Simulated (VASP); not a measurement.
Set up this calculation in VASP 6.6.1, as the native input.

```yaml
Task: G0W0 quasiparticle levels
Functional: PBE
Potentials_or_basis: VASP PAW PBE potentials, release 64 (Pb_d_GW, S_GW)
Cutoff: 500 eV
k_mesh: 4 × 4 × 4
Occupations: gaussian, width 0.01 eV
Spin: no spin polarisation
Dipole_correction: no
GW_scheme: G0W0
GW_iterations: 1
Cutoff_of_the_response_function: 200
Frequency_points: 48
Empty_bands: 765
Further_INCAR_settings: ALGO = EVGW0; EDIFF = 1e-08; NBANDS = 776
```

Crystal: PbS.

```
Pb S
1.0
     0.00000    3.30098    3.30098
     3.30098    0.00000    3.30098
     3.30098    3.30098    0.00000
Pb S
1 1
Direct
  0.00000 0.00000 0.00000
  0.25000 0.25000 0.25000
```

One way to write it, as run:

POSCAR

```
PbS
1.0
    0.0000000000      3.3009774917      3.3009774917
    3.3009774917      0.0000000000      3.3009774917
    3.3009774917      3.3009774917      0.0000000000
Pb S
1 1
Direct
    0.0000000000      0.0000000000      0.0000000000
    0.2500000000      0.2500000000      0.2500000000
```

INCAR.step1

```
SYSTEM = PbS
PREC = Accurate ; ENCUT = 500
EDIFF = 1E-8 ; ISMEAR = 0
SIGMA = 0.01 ; LREAL = .FALSE.
LASPH = .TRUE. ; NELM = 100
ALGO = Normal ; LWAVE = .TRUE.
LCHARG = .FALSE. ; GGA = PE
```

INCAR.step2

```
SYSTEM = PbS
PREC = Accurate ; ENCUT = 500
EDIFF = 1E-8 ; ISMEAR = 0
SIGMA = 0.01 ; LREAL = .FALSE.
LASPH = .TRUE. ; NELM = 1
ALGO = Exact ; LWAVE = .TRUE.
LCHARG = .FALSE. ; GGA = PE
NBANDS = 776 ; LOPTICS = .TRUE.
ISTART = 1
```

INCAR.step3

```
SYSTEM = PbS
PREC = Accurate ; ENCUT = 500
EDIFF = 1E-8 ; ISMEAR = 0
SIGMA = 0.01 ; LREAL = .FALSE.
LASPH = .TRUE. ; ALGO = EVGW0
LWAVE = .FALSE. ; LCHARG = .FALSE.
GGA = PE ; NELMGW = 1
NBANDS = 776 ; ENCUTGW = 200
NOMEGA = 48 ; PRECFOCK = Fast
ISTART = 1 ; NBANDSGW = 19
```

KPOINTS

```
regular mesh
0
G
  4 4 4
  0 0 0
```

Potentials or basis: VASP PAW PBE potentials, release 64 (Pb_d_GW, S_GW).

Command:

```console
$ cat potpaw_PBE.64/Pb_d_GW/POTCAR potpaw_PBE.64/S_GW/POTCAR > POTCAR
$ cp INCAR.step1 INCAR
$ mpirun -np 1 vasp_std > vasp.out
$ cp INCAR.step2 INCAR
$ mpirun -np 1 vasp_std > vasp.out
$ cp INCAR.step3 INCAR
$ mpirun -np 1 vasp_std > vasp.out
```

Results of the run:

The quasiparticle gap is 2.03 eV. The least direct quasiparticle gap is 2.64 eV. The band gap of the starting levels on the mesh is 0.80 eV. The least direct gap of the starting levels on the mesh is 1.27 eV.

Caveat: the k points lie up to 0.41 Å⁻¹ apart; screening cutoff and mesh are small and nothing is extrapolated, so the quasiparticle values aren't converged; spin-orbit coupling is left out, which moves the levels of the heavy elements.

Run time: 91 min on 1 thread of AMD EPYC 7R13 (shared host), peak memory 2 GiB.

Refining the calculation:

The output of the VASP run above holds a warning:

```
Automatic setting of frequency mesh for GW failed. Frequency mesh
properly not suitable for determining QP energies. Consider
increasing number of kpoints.
```

The frequency grid, with NOMEGA = 48 and OMEGAMAX left to VASP, is too coarse for a Kohn–Sham gap of 0.80 eV. The warning speaks of k-points, but it appears when OMEGAMAX/NOMEGA is more than about half the Kohn–Sham gap, and a denser frequency grid ends it on the same k mesh.

So the calculation was run again with these lines in the INCAR, and nothing else changed:

```
NOMEGA = 96
OMEGAMAX = 30
```

The warning no longer appears. A third run, with NOMEGA = 192, tests whether that is enough.

|  | first run | second run | third run |
| --- | --- | --- | --- |
| quasiparticle gap (eV) | 2.03 | 1.25 | 1.23 |
| least direct quasiparticle gap (eV) | 2.64 | 1.82 | 1.79 |

The coarse grid made the gap 0.78 eV wider than the second run's. Refining further moves it by only 0.02 eV, so about 1.23 eV is the value to keep from these settings. The k mesh, the bands and the response cutoff are unchanged, so this says nothing about their convergence.

All runs used VASP 6.6.1, the later ones in a build with local bug fixes that don't change this comparison. The second took 49 min on one core of an Intel Xeon Platinum 8375C, on a shared host.
